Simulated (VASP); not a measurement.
# MgO (Fm-3m) in VASP: further runs

Runs on MgO. Level: LDA. Tasks: single point.

Program: VASP 6.6.1. These are calculated values, not measurements. Logs are shortened: lines on timing, memory, paths and dates and some standing lists are left out, and cuts for length are marked.

### Step 1. The cell of the first run

Symmetry: Fm-3m, No. 225, cubic system. Conventional cell: a = 4.212 Å, b = 4.212 Å, c = 4.212 Å, α = 90.00°, β = 90.00°, γ = 90.00°. Within 2.8 Å of Mg (site symmetry m-3m) lie 6 O at 2.11 Å. O (site symmetry m-3m) has 6 Mg at 2.11 Å within 2.8 Å.

### Step 2. Single point, LDA

INCAR reads:

```
PREC     = Accurate       # precision mode
ENCUT    = 600            # plane-wave cutoff, eV
EDIFF    = 1E-6           # SCF threshold, eV
ISMEAR   = -1             # smearing method
SIGMA    = 0.02           # smearing width, eV
LREAL    = False          # projectors in reciprocal space
LASPH    = True           # aspherical terms in the spheres
NELM     = 120            # most SCF steps
ALGO     = Normal         # electronic algorithm
ISIF     = 2              # what is computed and relaxed
LWAVE    = False          # write WAVECAR
LCHARG   = False          # write CHGCAR
NBANDS   = 11             # bands
GGA_COMPAT= False
```

KPOINTS reads:

```
Automatic mesh
0
Gamma
  8 8 8
```

POSCAR reads:

```
MgO
1.0
    0.0000000000      2.1061000000      2.1061000000
    2.1061000000      0.0000000000      2.1061000000
    2.1061000000      2.1061000000      0.0000000000
Mg O
1 1
Direct
    0.0000000000      0.0000000000      0.0000000000
    0.5000000000      0.5000000000      0.5000000000
```

Potentials or basis: VASP PAW LDA potentials, release 64 (Mg, O).

Started as:

```
$ cat potpaw_LDA.64/Mg/POTCAR potpaw_LDA.64/O/POTCAR > POTCAR
$ mpirun -np 1 vasp_std > vasp.out
```

OUTCAR:

```text
PREC = Accurate
   ENCUT = 600
   EDIFF = 1E-6
   ISMEAR = -1
   LREAL = False
   LASPH = True
   NELM = 120
   ISIF = 2

 ion  position               nearest neighbor table
   1  0.000  0.000  0.000-   2 2.11   2 2.11   2 2.11   2 2.11   2 2.11   2 2.11
   2  0.500  0.500  0.500-   1 2.11   1 2.11   1 2.11   1 2.11   1 2.11   1 2.11

  LATTYP: Found a face centered cubic cell.
 ALAT       =     4.2122000000

  Lattice vectors:

 A1 = (   0.0000000000,   2.1061000000,   2.1061000000)
 A2 = (   2.1061000000,   0.0000000000,   2.1061000000)
 A3 = (   2.1061000000,   2.1061000000,   0.0000000000)

Analysis of symmetry for initial positions (statically):
=====================================================================
 Subroutine PRICEL returns:
 Original cell was already a primitive cell.

 Routine SETGRP: Setting up the symmetry group for a
 face centered cubic supercell.

 Subroutine GETGRP returns: Found 48 space group operations
 (whereof 48 operations were pure point group operations)
 out of a pool of 48 trial point group operations.

The static configuration has the point symmetry O_h .

Analysis of symmetry for dynamics (positions and initial velocities):
=====================================================================
 Subroutine PRICEL returns:
 Original cell was already a primitive cell.

 Routine SETGRP: Setting up the symmetry group for a
 face centered cubic supercell.

 Subroutine GETGRP returns: Found 48 space group operations
 (whereof 48 operations were pure point group operations)
 out of a pool of 48 trial point group operations.

The dynamic configuration has the point symmetry O_h .

 Subroutine INISYM returns: Found 48 space group operations
 (whereof 48 operations are pure point group operations),
 and found     1 'primitive' translations

----------------------------------------------------------------------------------------

                                     Primitive cell

  volume of cell :      18.6839

  direct lattice vectors                    reciprocal lattice vectors
     0.000000000  2.106100000  2.106100000    -0.237405631  0.237405631  0.237405631
     2.106100000  0.000000000  2.106100000     0.237405631 -0.237405631  0.237405631
     2.106100000  2.106100000  0.000000000     0.237405631  0.237405631 -0.237405631

  length of vectors
     2.978475184  2.978475184  2.978475184     0.411198615  0.411198615  0.411198615

  position of ions in fractional coordinates (direct lattice)
     0.000000000  0.000000000  0.000000000
     0.500000000  0.500000000  0.500000000

  ion indices of the primitive-cell ions
   primitive index   ion index
                 1           1
                 2           2

----------------------------------------------------------------------------------------

 KPOINTS: Automatic mesh

Automatic generation of k-mesh.
 Grid dimensions read from file:
 generate k-points for:    8    8    8

 Generating k-lattice:

  Cartesian coordinates                     Fractional coordinates (reciprocal lattice)
    -0.029675704  0.029675704  0.029675704     0.125000000  0.000000000  0.000000000
     0.029675704 -0.029675704  0.029675704     0.000000000  0.125000000  0.000000000
     0.029675704  0.029675704 -0.029675704     0.000000000  0.000000000  0.125000000

  Length of vectors
     0.051399827  0.051399827  0.051399827

  Shift w.r.t. Gamma in fractional coordinates (k-lattice)
     0.000000000  0.000000000  0.000000000

 Subroutine IBZKPT returns following result:
 ===========================================

 Found     29 irreducible k-points:

 Following reciprocal coordinates:
            Coordinates               Weight
  0.000000  0.000000  0.000000      1.000000
  0.125000  0.000000  0.000000      8.000000
  0.250000  0.000000  0.000000      8.000000
  0.375000  0.000000  0.000000      8.000000
  0.500000  0.000000  0.000000      4.000000
  0.125000  0.125000  0.000000      6.000000
[... 16 lines left out ...]
  0.500000  0.250000  0.125000     48.000000
 -0.375000  0.250000  0.125000     24.000000
 [... further k-points ...]
   k-points           NKPTS =     29   k-points in BZ     NKDIM =     29   number of bands    NBANDS=     11
   number of dos      NEDOS =    301   number of ions     NIONS =      2
   total plane-waves  NPLWV =  13824
   dimension x,y,z NGX =    24 NGY =   24 NGZ =   24
   dimension x,y,z NGXF=    48 NGYF=   48 NGZF=   48
   ions per type =               1   1
   NGX,Y,Z   is equivalent  to a cutoff of  13.40, 13.40, 13.40 a.u.
   NGXF,Y,Z  is equivalent  to a cutoff of  26.79, 26.79, 26.79 a.u.
 SYSTEM =  unknown system
   PREC   = accura    normal or accurate (medium, high low for compatibility)
   ISTART =      0    job   : 0-new  1-cont  2-samecut
   ICHARG =      2    charge: 1-file 2-atom 10-const
   ISPIN  =      1    spin polarized calculation?
   LNONCOLLINEAR =      F non collinear calculations
   LSORBIT =      F    spin-orbit coupling
   LASPH  =      T    aspherical Exc in radial PAW
   ENCUT  =  600.0 eV  44.10 Ry    6.64 a.u.   5.95  5.95  5.95*2*pi/ulx,y,z
   NELM   =    120;   NELMIN=  2; NELMDL= -5     # of ELM steps
   EDIFF  = 0.1E-05   stopping-criterion for ELM
   LREAL  =      F    real-space projection
[... 7 lines left out ...]
   TEBEG  =    0.0;   TEEND  =   0.0 temperature during run
   PSTRESS=    0.0 pullay stress
   NELECT =       8.0000    total number of electrons
   NUPDOWN=      -1.0000    fix difference up-down
   EMIN   =  10.00;   EMAX   =-10.00  energy-range for DOS
   EFERMI =   0.00;   METHOD = LEGACY
   ISMEAR =    -1;   SIGMA  =   0.02  broadening in eV -4-tet -1-fermi 0-gaus
   EFERMI_NEDOS =   21; number of points for ismear=-14 and -15
   IALGO  =     38    algorithm
   IMIX   =      4    mixing-type and parameters
     AMIX     =   0.40;   BMIX     =  1.00
     AMIX_MAG =   1.60;   BMIX_MAG =  1.00
  volume/ion in A,a.u.               =       9.34        63.04
  Fermi-wavevector in a.u.,A,eV,Ry     =   1.233907  2.331747 20.715238  1.522527
  Thomas-Fermi vector in A             =   2.368619
   LORBIT       =      0    0 simple, 1 ext, 2 COOP (PROOUT), +10 PAW based schemes
   GGA     = CA    functional components
   LHFCALC =     F    Hartree Fock is set to
   AEXX    =    0.0000 exact exchange contribution
   IVDW    =     0    specifies the selected vdW correction
   LEPSILON=     F    determine dielectric tensor
   LRPA    =     F    only Hartree local field effects (RPA)
 non-spin polarized calculation
  energy-cutoff  :      600.00
  volume of cell :       18.68
 maximum number of plane-waves:       636
   NGX = 11   NGY = 11   NGZ = 11

 number of electron       8.0000005 magnetization

 Free energy of the ion-electron system (eV)
  ---------------------------------------------------
  ext. energy  EPLUGINS =         0.00000000
  ---------------------------------------------------
  free energy    TOTEN  =       -13.42792186 eV

  energy without entropy =      -13.42792186  energy(sigma->0) =      -13.42792186

 E-fermi :   3.4067     XC(G=0): -11.5912

 val. band max:        2.8775819891   @ k =   0.0000   0.0000   0.0000
 cond. band min:       7.5343503361   @ k =   0.0000   0.0000   0.0000
 fundamental gap:      4.6567683470
 Fermi energy:         3.4066964068

 k-point     1 :       0.0000    0.0000    0.0000
  band No.  band energies     occupation
      1     -14.1231      2.00000
      2       2.8776      2.00000
      3       2.8776      2.00000
      4       2.8776      2.00000
      5       7.5344      0.00000
      6      18.4046      0.00000
      7      18.4046      0.00000
      8      18.4046      0.00000
      9      22.4288      0.00000
     10      24.0721      0.00000
     11      24.0721      0.00000

 k-point     2 :       0.1250    0.0000    0.0000
  band No.  band energies     occupation
      1     -13.9531      2.00000
      2       1.9118      2.00000
      3       2.7722      2.00000
      4       2.7722      2.00000
      5       8.4407      0.00000
      6      16.7543      0.00000
      7      18.7618      0.00000
      8      18.7618      0.00000
      9      23.0738      0.00000
     10      23.0738      0.00000
     11      24.5201      0.00000

 k-point     3 :       0.2500    0.0000    0.0000
  band No.  band energies     occupation
      1     -13.5092      2.00000
      2       0.1826      2.00000
      3       2.5301      2.00000
      4       2.5301      2.00000
      5       9.8558      0.00000
      6      15.2303      0.00000
      7      19.2410      0.00000
      8      19.2410      0.00000
      9      22.6842      0.00000
     10      22.6842      0.00000
     11      24.5204      0.00000

 k-point     4 :       0.3750    0.0000    0.0000
  band No.  band energies     occupation
      1     -13.0047      2.00000
      2      -1.2556      2.00000
      3       2.3026      2.00000
      4       2.3026      2.00000
      5      10.5299      0.00000
      6      15.0486      0.00000
      7      19.0494      0.00000
      8      19.0494      0.00000
      9      23.7397      0.00000
     10      23.9956      0.00000
     11      23.9956      0.00000
[... 239 lines left out ...]
 k-point    22 :       0.3750    0.2500    0.1250
  band No.  band energies     occupation
      1     -13.1900      2.00000
      2      -0.1784      2.00000
      3       1.7007      2.00000
      4       2.2505      2.00000
      5      11.2457      0.00000
      6      14.1457      0.00000
      7      17.6515      0.00000
      8      20.1060      0.00000
      9      20.7000      0.00000
     10      24.9945      0.00000
     11      28.3181      0.00000

 k-point    23 :       0.5000    0.2500    0.1250
  band No.  band energies     occupation
      1     -12.7915      2.00000
      2      -0.8900      2.00000
      3       1.1154      2.00000
      4       1.9932      2.00000
      5      12.2142      0.00000
      6      14.3284      0.00000
      7      16.4990      0.00000
      8      19.7049      0.00000
      9      22.2642      0.00000
     10      24.9655      0.00000
     11      28.5245      0.00000

 k-point    24 :      -0.3750    0.2500    0.1250
  band No.  band energies     occupation
      1     -12.6134      2.00000
      2      -1.1958      2.00000
      3       0.9058      2.00000
      4       1.8716      2.00000
      5      12.3782      0.00000
      6      14.8734      0.00000
      7      16.0730      0.00000
      8      19.4628      0.00000
      9      23.1299      0.00000
     10      24.6134      0.00000
     11      28.6636      0.00000

 [... further k-points ...]
[... 5 lines left out ...]
  --------------------------------------------------------------------------------------
  -------------------------------------------------------------------------------------
  Total       -0.9310651     -0.9310651     -0.9310651      0.0000000      0.0000000      0.0000000
  in kB      -79.8405817    -79.8405817    -79.8405817      0.0000000      0.0000000      0.0000000
  external PRESSURE =     -79.8405817 kB  Pullay stress =       0.0000000 kB

 VOLUME and BASIS-vectors are now :
 -----------------------------------------------------------------------------
  energy-cutoff  :      600.00
  volume of cell :       18.68
      direct lattice vectors                 reciprocal lattice vectors
     0.000000000  2.106100000  2.106100000    -0.237405631  0.237405631  0.237405631
     2.106100000  0.000000000  2.106100000     0.237405631 -0.237405631  0.237405631
     2.106100000  2.106100000  0.000000000     0.237405631  0.237405631 -0.237405631

 POSITION                                       TOTAL-FORCE (eV/Angst)
 -----------------------------------------------------------------------------------
      0.00000      0.00000      0.00000         0.000000      0.000000     -0.000000
      2.10610      2.10610      2.10610        -0.000000     -0.000000      0.000000
 -----------------------------------------------------------------------------------
    total drift:                               -0.000000     -0.000000      0.000000

  FREE ENERGIE OF THE ION-ELECTRON SYSTEM (eV)
  ---------------------------------------------------
  free  energy   TOTEN  =       -13.4279218601 eV

  energy  without entropy=      -13.4279218601  energy(sigma->0) =      -13.42792186
```

Wall time 2.2 s (1 thread of Intel Xeon 6975P-C (Granite Rapids), shared host); peak memory 0.13 GiB.

What came out:

```
Free energy            : -13.4279 eV
Pressure               : -8.0 GPa
Band gap on the k mesh : 4.66 eV, direct
```

Expect the measured gap to be larger: semilocal functionals such as LDA lack the derivative discontinuity.

### Step 3. Single point, LDA

INCAR reads:

```
SYSTEM = MgO
ALGO = Normal
EDIFF = 1E-6
ENCUT = 600
GGA_COMPAT = .FALSE.
ISIF = 2
ISMEAR = 0
LASPH = .TRUE.
LCHARG = .FALSE.
LREAL = .FALSE.
LWAVE = .FALSE.
NBANDS = 11
NELM = 120
PREC = Accurate
SIGMA = 0.01
```

KPOINTS reads:

```
k-points
0
G
  8 8 8
  0 0 0
```

POSCAR is that of step 2.

Potentials or basis: VASP PAW LDA potentials, release 64 (Mg, O).

Started as:

```
$ cat potpaw_LDA.64/Mg/POTCAR potpaw_LDA.64/O/POTCAR > POTCAR
$ mpirun -np 1 vasp_std > vasp.out
```

It took 2.3 s on 1 thread of Intel Xeon 6975P-C (Granite Rapids), shared host; peak memory 0.12 GiB.

Results (log left out):

```
Free energy            : -13.4279 eV
Pressure               : -8.0 GPa
Band gap on the k mesh : 4.66 eV, direct
```

Levels at points of the mesh, in eV from the valence-band top:
```tsv
k point	band 2	band 3	band 4	band 5	band 6	band 7
(0.00, 0.00, 0.00)	0.00	0.00	0.00	4.66	15.53	15.53
(0.50, 0.00, 0.00)	-4.70	-0.67	-0.67	7.73	12.40	16.00
(0.50, 0.50, 0.00)	-4.15	-1.37	-1.37	8.89	9.70	12.89
```

Expect the measured gap to be larger: semilocal functionals such as LDA lack the derivative discontinuity.

### Step 4. Single point, LDA

INCAR reads:

```
PREC = Accurate
ENCUT = 600
EDIFF = 1E-6
ISMEAR = 1
SIGMA = 0.15
LREAL = False
LASPH = True
NELM = 120
ALGO = Normal
ISIF = 2
LWAVE = False
LCHARG = False
GGA = CA
NBANDS = 11
GGA_COMPAT = False
```

KPOINTS reads:

```
Automatic mesh
0
Gamma
  8 8 8
```

POSCAR is that of step 3.

Started as:

```
$ cat potpaw_LDA.64/Mg/POTCAR potpaw_LDA.64/O/POTCAR > POTCAR
$ mpirun -np 1 vasp_std > vasp.out
```

It took 2.2 s on 1 thread of Intel Xeon 6975P-C (Granite Rapids), shared host; peak memory 0.13 GiB.

It converged, with:

- Free energy: -13.4276 eV
- Pressure: -8.0 GPa
- Band gap on the k mesh: 4.66 eV, direct

Levels at points of the mesh, in eV from the valence-band top:
```
           k point  band 1  band 2  band 3  band 4  band 5  band 6  band 7  band 8  band 9
(0.00, 0.00, 0.00)  -17.00    0.00    0.00    0.00    4.66   15.53   15.53   15.53   19.55
(0.50, 0.00, 0.00)  -15.65   -4.70   -0.67   -0.67    7.73   12.40   16.00   16.00   20.56
(0.50, 0.50, 0.00)  -15.38   -4.15   -1.37   -1.37    8.89    9.70   12.89   18.63   18.63
```

(Part 1 of 2 ends here.)
